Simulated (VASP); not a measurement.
# BRh36 in VASP: single point with PBE

Aim: the single point of BRh36 with PBE.

All numbers are computed with VASP 6.6.1; they aren't measurements. Logs are shortened: lines on timing, memory, paths and dates and some standing lists are left out, and cuts for length are marked.

## 1. The cell of the first run

The cell holds a slab with vacuum, 37 atoms: a = 8.061 Å, b = 8.061 Å, c = 26.309 Å, α = 90.00°, β = 90.00°, γ = 60.00°.

## 2. Single point, PBE

The input, INCAR:

```
ALGO = Normal ; DIPOL = 0.5 0.5 0.472
EDIFF = 1E-6 ; ENCUT = 520
GGA = PE ; IDIPOL = 3
ISIF = 2 ; ISMEAR = -1
KPAR = 4 ; LASPH = True
LCHARG = False ; LDIPOL = True
LREAL = Auto ; LWAVE = False
NBANDS = 296 ; NELM = 80
PREC = Accurate ; SIGMA = 0.1
```

The input, KPOINTS:

```
k-points
0
Gamma
  4 4 1
```

The input, POSCAR:

```
BRh36
1.0
    8.0610173054     -0.0000000001      0.0000000000
    4.0305086528      6.9810457668      0.0000000000
    0.0000000000      0.0000000000     26.3093179413
Rh B
36 1
Direct
    0.0000000000      0.0000000000      0.3420841247
    0.1111111111      0.1111111111      0.4254740107
    0.2216410006      0.2216410006      0.5091877146
   -0.0046888572     -0.0046888572      0.5961278887
    0.0000000000      0.3333333333      0.3420841247
    0.1111111111      0.4444444444      0.4254740107
    0.2219037335      0.5557147999      0.5087528459
   -0.0046888572      0.3427110478      0.5961278887
    0.0000000000      0.6666666667      0.3420841247
    0.1111111111      0.7777777778      0.4254740107
    0.2216410006      0.8900513322      0.5091877146
    0.0007312586      0.6663010374      0.5916546867
    0.3333333333      0.0000000000      0.3420841247
    0.4444444444      0.1111111111      0.4254740107
    0.5557147999      0.2219037335      0.5087528459
    0.3427110478     -0.0046888572      0.5961278887
    0.3333333333      0.3333333333      0.3420841247
    0.4444444444      0.4444444444      0.4254740107
    0.5557147999      0.5557147999      0.5087528459
    0.3351498857      0.3351498857      0.5921502017
    0.3333333333      0.6666666667      0.3420841247
    0.4444444444      0.7777777778      0.4254740107
    0.5559346153      0.8886993590      0.5083231571
    0.3351498857      0.6630335620      0.5921502017
    0.6666666667      0.0000000000      0.3420841247
    0.7777777778      0.1111111111      0.4254740107
    0.8900513322      0.2216410006      0.5091877146
    0.6663010374      0.0007312586      0.5916546867
    0.6666666667      0.3333333333      0.3420841247
    0.7777777778      0.4444444444      0.4254740107
    0.8886993590      0.5559346153      0.5083231571
    0.6630335620      0.3351498857      0.5921502017
    0.6666666667      0.6666666667      0.3420841247
    0.7777777778      0.7777777778      0.4254740107
    0.8886993590      0.8886993590      0.5083231571
    0.6663010374      0.6663010374      0.5916546867
    0.1111111111      0.1111111111      0.6391890416
```

Potentials or basis: VASP PAW PBE potentials, release 64 (Rh_pv, B).

Command:

```console
cat potpaw_PBE.64/Rh_pv/POTCAR potpaw_PBE.64/B/POTCAR > POTCAR
mpirun -np 4 vasp_std > vasp.out
```

OUTCAR:

```text
EDIFF = 1E-6
   ENCUT = 520
   GGA = PE
   ISIF = 2
   ISMEAR = -1
   LASPH = True
   LREAL = Auto
   NELM = 80
   PREC = Accurate

 ion  position               nearest neighbor table
   1  0.000  0.000  0.342-  13 2.69  25 2.69  21 2.69  29 2.69   5 2.69   9 2.69  26 2.69   2 2.69
                            10 2.69
   2  0.111  0.111  0.425-  14 2.69  26 2.69  22 2.69  30 2.69   6 2.69  10 2.69  13 2.69   1 2.69
                             5 2.69  27 2.69  11 2.69   3 2.69
   3  0.222  0.222  0.509-  27 2.67  11 2.67   2 2.69  23 2.69  31 2.69  15 2.69   7 2.69  14 2.70
                             6 2.70  20 2.70   8 2.78  16 2.78
   4  0.995  0.995  0.596-  37 1.97  28 2.63  12 2.63  24 2.71  32 2.71  35 2.75  11 2.78  27 2.78
                            16 2.80   8 2.80
   5  0.000  0.333  0.342-  17 2.69  29 2.69  13 2.69   1 2.69  33 2.69   9 2.69  30 2.69   6 2.69
                             2 2.69
   6  0.111  0.444  0.425-  31 2.68   7 2.68  18 2.69  30 2.69  14 2.69   2 2.69  34 2.69  10 2.69
                            17 2.69   5 2.69   9 2.69   3 2.70
   7  0.222  0.556  0.509-  12 2.67  20 2.68  24 2.68   6 2.68  10 2.68  31 2.69  35 2.69  18 2.69
                            19 2.69  15 2.69   3 2.69  11 2.69
   8  0.995  0.343  0.596-  37 1.97  36 2.63  12 2.63  20 2.71  32 2.71  31 2.75   3 2.78  27 2.78
                            16 2.80   4 2.80
   9  0.000  0.667  0.342-  21 2.69  33 2.69  25 2.69   1 2.69  17 2.69   5 2.69  34 2.69  10 2.69
[... 40 lines left out ...]
                            18 2.69
  30  0.778  0.444  0.425-  31 2.68  19 2.68   6 2.69   2 2.69  26 2.69  18 2.69  22 2.69  34 2.69
                             5 2.69  29 2.69  33 2.69  27 2.70
  31  0.889  0.556  0.508-  34 2.67   6 2.68  30 2.68  23 2.68  35 2.68   7 2.69  19 2.69  36 2.69
                            12 2.69  27 2.69   3 2.69   8 2.75
  32  0.663  0.335  0.592-  20 2.64  24 2.64  19 2.68  15 2.68  36 2.68  28 2.68  27 2.70   8 2.71
                             4 2.71
  33  0.667  0.667  0.342-   9 2.69  25 2.69  13 2.69   5 2.69  21 2.69  29 2.69  34 2.69  22 2.69
                            30 2.69
  34  0.778  0.778  0.425-  35 2.67  23 2.67  31 2.67  10 2.69  26 2.69   6 2.69  14 2.69  22 2.69
                            30 2.69   9 2.69  33 2.69  25 2.69
  35  0.889  0.889  0.508-  34 2.67  10 2.68  26 2.68  23 2.68  31 2.68   7 2.69  15 2.69  28 2.69
                            12 2.69  11 2.69  27 2.69   4 2.75
  36  0.666  0.666  0.592-   8 2.63  16 2.63  19 2.67  24 2.68  32 2.68  31 2.69  23 2.69  12 2.70
                            28 2.70
  37  0.111  0.111  0.639-   4 1.97  16 1.97   8 1.97

  LATTYP: Found a hexagonal cell.
 ALAT       =     8.0610173054
 C/A-ratio  =     3.2637714254

  Lattice vectors:

 A1 = (  -4.0305086528,  -6.9810457668,   0.0000000000)
 A2 = (   8.0610173054,  -0.0000000001,   0.0000000000)
 A3 = (   0.0000000000,   0.0000000000,  26.3093179413)

Analysis of symmetry for initial positions (statically):
=====================================================================
 Subroutine PRICEL returns:
 Original cell was already a primitive cell.

 Routine SETGRP: Setting up the symmetry group for a
 hexagonal supercell.

 Subroutine GETGRP returns: Found  6 space group operations
 (whereof  2 operations were pure point group operations)
 out of a pool of 24 trial point group operations.

The static configuration has the point symmetry C_1h.
 The point group associated with its full space group is C_3v.

Analysis of symmetry for dynamics (positions and initial velocities):
=====================================================================
 Subroutine PRICEL returns:
 Original cell was already a primitive cell.

 Routine SETGRP: Setting up the symmetry group for a
 hexagonal supercell.

 Subroutine GETGRP returns: Found  6 space group operations
 (whereof  2 operations were pure point group operations)
 out of a pool of 24 trial point group operations.

The dynamic configuration has the point symmetry C_1h.
 The point group associated with its full space group is C_3v.

 Subroutine INISYM returns: Found  6 space group operations
 (whereof  2 operations are pure point group operations),
 and found     1 'primitive' translations

----------------------------------------------------------------------------------------

                                     Primitive cell

  volume of cell :    1480.5393

  direct lattice vectors                    reciprocal lattice vectors
[... 97 lines left out ...]
     0.031013455 -0.017905627  0.000000000     0.250000000  0.000000000  0.000000000
     0.000000000  0.035811254  0.000000000     0.000000000  0.250000000  0.000000000
     0.000000000  0.000000000  0.038009347     0.000000000  0.000000000  1.000000000

  Length of vectors
     0.035811254  0.035811254  0.038009347

  Shift w.r.t. Gamma in fractional coordinates (k-lattice)
     0.000000000  0.000000000  0.000000000

 Subroutine IBZKPT returns following result:
 ===========================================

 Found      4 irreducible k-points:

 Following reciprocal coordinates:
            Coordinates               Weight
  0.000000  0.000000  0.000000      1.000000
  0.250000  0.000000  0.000000      6.000000
  0.500000  0.000000  0.000000      3.000000
  0.500000  0.250000  0.000000      6.000000
   k-points           NKPTS =      4   k-points in BZ     NKDIM =      4   number of bands    NBANDS=    296
   number of dos      NEDOS =    301   number of ions     NIONS =     37
   total plane-waves  NPLWV = 705600
   dimension x,y,z NGX =    60 NGY =   60 NGZ =  196
   dimension x,y,z NGXF=   120 NGYF=  120 NGZF=  392
   ions per type =              36   1
   NGX,Y,Z   is equivalent  to a cutoff of  12.37, 12.37, 12.39 a.u.
   NGXF,Y,Z  is equivalent  to a cutoff of  24.75, 24.75, 24.77 a.u.
 SYSTEM =  unknown system
   PREC   = accura    normal or accurate (medium, high low for compatibility)
   ISTART =      0    job   : 0-new  1-cont  2-samecut
   ICHARG =      2    charge: 1-file 2-atom 10-const
   ISPIN  =      1    spin polarized calculation?
   LNONCOLLINEAR =      F non collinear calculations
   LSORBIT =      F    spin-orbit coupling
   LASPH  =      T    aspherical Exc in radial PAW
   ENCUT  =  520.0 eV  38.22 Ry    6.18 a.u.  14.99 14.99 48.92*2*pi/ulx,y,z
   NELM   =     80;   NELMIN=  2; NELMDL= -5     # of ELM steps
   EDIFF  = 0.1E-05   stopping-criterion for ELM
   LREAL  =      T    real-space projection
   EDIFFG = 0.1E-04   stopping-criterion for IOM
   NSW    =      0    number of steps for IOM
   IBRION =     -1    ionic relax: 0-MD 1-quasi-New 2-CG
   NFREE  =      0    steps in history (QN), initial steepest desc. (CG)
   ISIF   =      2    stress and relaxation
   ISYM   =      2    0-nonsym 1-usesym 2-fastsym
   POTIM  = 0.5000    time-step for ionic-motion
   TEBEG  =    0.0;   TEEND  =   0.0 temperature during run
   PSTRESS=    0.0 pullay stress
   NELECT =     543.0000    total number of electrons
   NUPDOWN=      -1.0000    fix difference up-down
   EMIN   =  10.00;   EMAX   =-10.00  energy-range for DOS
   EFERMI =   0.00;   METHOD = LEGACY
   ISMEAR =    -1;   SIGMA  =   0.10  broadening in eV -4-tet -1-fermi 0-gaus
   EFERMI_NEDOS =   21; number of points for ismear=-14 and -15
   IALGO  =     38    algorithm
   IMIX   =      4    mixing-type and parameters
     AMIX     =   0.40;   BMIX     =  1.00
     AMIX_MAG =   1.60;   BMIX_MAG =  1.00
  volume/ion in A,a.u.               =      40.01       270.03
  Fermi-wavevector in a.u.,A,eV,Ry     =   1.171839  2.214456 18.683626  1.373208
  Thomas-Fermi vector in A             =   2.308277
   LORBIT       =      0    0 simple, 1 ext, 2 COOP (PROOUT), +10 PAW based schemes
   GGA     = PE    functional components
   LHFCALC =     F    Hartree Fock is set to
   AEXX    =    0.0000 exact exchange contribution
   IVDW    =     0    specifies the selected vdW correction
   LEPSILON=     F    determine dielectric tensor
   LRPA    =     F    only Hartree local field effects (RPA)
 non-spin polarized calculation
  energy-cutoff  :      520.00
  volume of cell :     1480.54
 maximum number of plane-waves:     39895
 NGX is ok and might be reduce to    60
   NGX = 29   NGY = 29   NGZ = 97

 dipolmoment           0.000000      0.000000     -0.004836 electrons x Angstroem

 number of electron     543.0000050 magnetization

 dipolmoment           0.000000      0.000000      0.038788 electrons x Angstroem

 Free energy of the ion-electron system (eV)
  ---------------------------------------------------
  ext. energy  EPLUGINS =         0.00000000
  ---------------------------------------------------
  free energy    TOTEN  =      -254.58481927 eV

  energy without entropy =     -252.67192999  energy(sigma->0) =     -253.62837463

 E-fermi :   0.5611     XC(G=0):  -5.4741

 val. band max:        0.5596200596   @ k =   0.0000   0.0000   0.0000
 cond. band min:       0.5647238537   @ k =   0.5000   0.2500   0.0000
 fundamental gap:      0.0051037941
 Fermi energy:         0.5611348249

 k-point     1 :       0.0000    0.0000    0.0000
  band No.  band energies     occupation
      1     -46.4707      2.00000
      2     -46.4171      2.00000
      3     -46.4171      2.00000
      4     -46.4086      2.00000
      5     -46.4058      2.00000
      6     -46.3954      2.00000
[... 1133 lines left out ...]
    282       0.9107      0.05886
    283       0.9297      0.04895
 [bands above 283 left out]

------------------------ aborting loop because EDIFF is reached ----------------------------------------

 vacuum level on the upper side and lower side of the slab       (xc-potential included)        -0.055        -0.180

  FORCE on cell =-STRESS in cart. coord.  units (eV):
  Direction    XX          YY          ZZ          XY          YZ          ZX
  --------------------------------------------------------------------------------------
  -------------------------------------------------------------------------------------
  Total       -1.2543596     -1.2543596     -1.5221696     -0.0000000      0.0000000     -0.0000000
  in kB       -1.3574152     -1.3574152     -1.6472279     -0.0000000      0.0000000     -0.0000000
  external PRESSURE =      -1.4540194 kB  Pullay stress =       0.0000000 kB

 VOLUME and BASIS-vectors are now :
 -----------------------------------------------------------------------------
  energy-cutoff  :      520.00
  volume of cell :     1480.54
      direct lattice vectors                 reciprocal lattice vectors
     8.061017305 -0.000000000  0.000000000     0.124053821 -0.071622507  0.000000000
     4.030508653  6.981045767  0.000000000     0.000000000  0.143245014  0.000000000
     0.000000000  0.000000000 26.309317941     0.000000000  0.000000000  0.038009347

 POSITION                                       TOTAL-FORCE (eV/Angst)
 -----------------------------------------------------------------------------------
      0.00000      0.00000      9.00000         0.015920      0.009191      0.045730
      1.34350      0.77567     11.19393        -0.000000      0.000000      0.073434
      2.67998      1.54729     13.39638         0.007908      0.004566      0.003569
     12.03483      6.94831     15.68372        -0.027558     -0.015911     -0.027063
      1.34350      2.32702      9.00000        -0.000000     -0.018382      0.045730
      2.68701      3.10269     11.19393        -0.010662     -0.042563      0.005284
[... 29 lines left out ...]
      8.05660      4.65148     15.56603        -0.002120     -0.001224     -0.018322
      1.34350      0.77567     16.81663        -0.000000      0.000000      0.067761
 -----------------------------------------------------------------------------------
    total drift:                               -0.000004     -0.000002      0.007969

  FREE ENERGIE OF THE ION-ELECTRON SYSTEM (eV)
  ---------------------------------------------------
  free  energy   TOTEN  =      -254.5848192651 eV

  energy  without entropy=     -252.6719299942  energy(sigma->0) =     -253.62837463

 vacuum level on the upper side and lower side of the slab         5.759         5.630
```

Wall time 42 min (4 MPI ranks of Intel Xeon Platinum 8259CL at 2.50GHz (Skylake/Cascade Lake), shared host); peak memory 2 GiB.

What came out:

| Item | Value |
| --- | --- |
| Free energy | -254.5848 eV |
| Largest force | 0.493 eV/Å |
| Band gap on the k mesh | zero (an odd number of electrons rules out a gap without spin polarisation) |

Forces in eV/Å, atoms in the order of the input:
```
Rh   0.016  0.009  0.046
Rh   0.000  0.000  0.073
Rh   0.008  0.005  0.004
Rh  -0.028 -0.016 -0.027
Rh   0.000 -0.018  0.046
Rh  -0.011 -0.043  0.005
Rh  -0.006  0.003  0.006
Rh   0.000  0.032 -0.027
Rh   0.015 -0.009  0.106
Rh   0.032  0.031  0.005
Rh   0.000 -0.009  0.004
Rh   0.002 -0.001 -0.018
Rh  -0.016  0.009  0.046
Rh  -0.042  0.012  0.005
Rh   0.000 -0.006  0.006
Rh   0.028 -0.016 -0.027
Rh   0.014  0.008 -0.002
Rh   0.000  0.000 -0.020
Rh   0.006  0.003  0.006
Rh  -0.006 -0.003 -0.014
Rh   0.000 -0.016 -0.002
Rh  -0.032  0.031  0.005
Rh   0.017 -0.010  0.014
Rh   0.000  0.007 -0.014
Rh   0.000  0.017  0.106
Rh   0.042  0.012  0.005
Rh  -0.008  0.005  0.004
Rh   0.000  0.002 -0.018
Rh  -0.014  0.008 -0.002
Rh   0.011 -0.043  0.005
Rh   0.000  0.019  0.014
Rh   0.006 -0.003 -0.014
Rh  -0.015 -0.009  0.106
Rh   0.000  0.000 -0.493
Rh  -0.017 -0.010  0.014
Rh  -0.002 -0.001 -0.018
B    0.000  0.000  0.068
```

Caveat: the highest band isn't always empty, so the run may have too few bands.

The «fundamental gap» in VASP's log is the distance between the sampled levels on either side of the Fermi energy, which even a metal has on a finite mesh.

Follow-up:

The output of the VASP run above holds a warning:

```
Your highest band is occupied at some k-points! Unless you are
performing a calculation for an insulator or semiconductor, without
unoccupied bands, you have included TOO FEW BANDS!! Please increase
the parameter NBANDS in file INCAR to ensure that the highest band
is unoccupied at all k-points. It is always recommended to include
a few unoccupied bands to accelerate the convergence of
molecular-dynamics runs (even for insulators or semiconductors),
since the presence of unoccupied bands improves wavefunction
prediction and helps to suppress 'band-crossings'.
```

With 296 bands the highest one wasn't always empty. A run without an empty band can't tell whether further states should be occupied, and if they should, its results are off.

The run was repeated with this line in the INCAR, all else as before:

```
NBANDS = 415
```

The warning no longer appears.

|  | first run | second run |
| --- | --- | --- |
| energy per atom, σ → 0 (eV) | -6.8548 | -6.8548 |
| pressure (GPa) | -0.15 | -0.14 |
| largest force on an atom, counting any that are held fixed (eV/Å) | 0.493 | 0.493 |

Here the changes are small in absolute terms, which could only be known by checking.

Both runs used VASP 6.6.1, the later one in a build with local bug fixes. The second took 139 min on one core of an Intel Xeon 6975P-C, on a shared host.
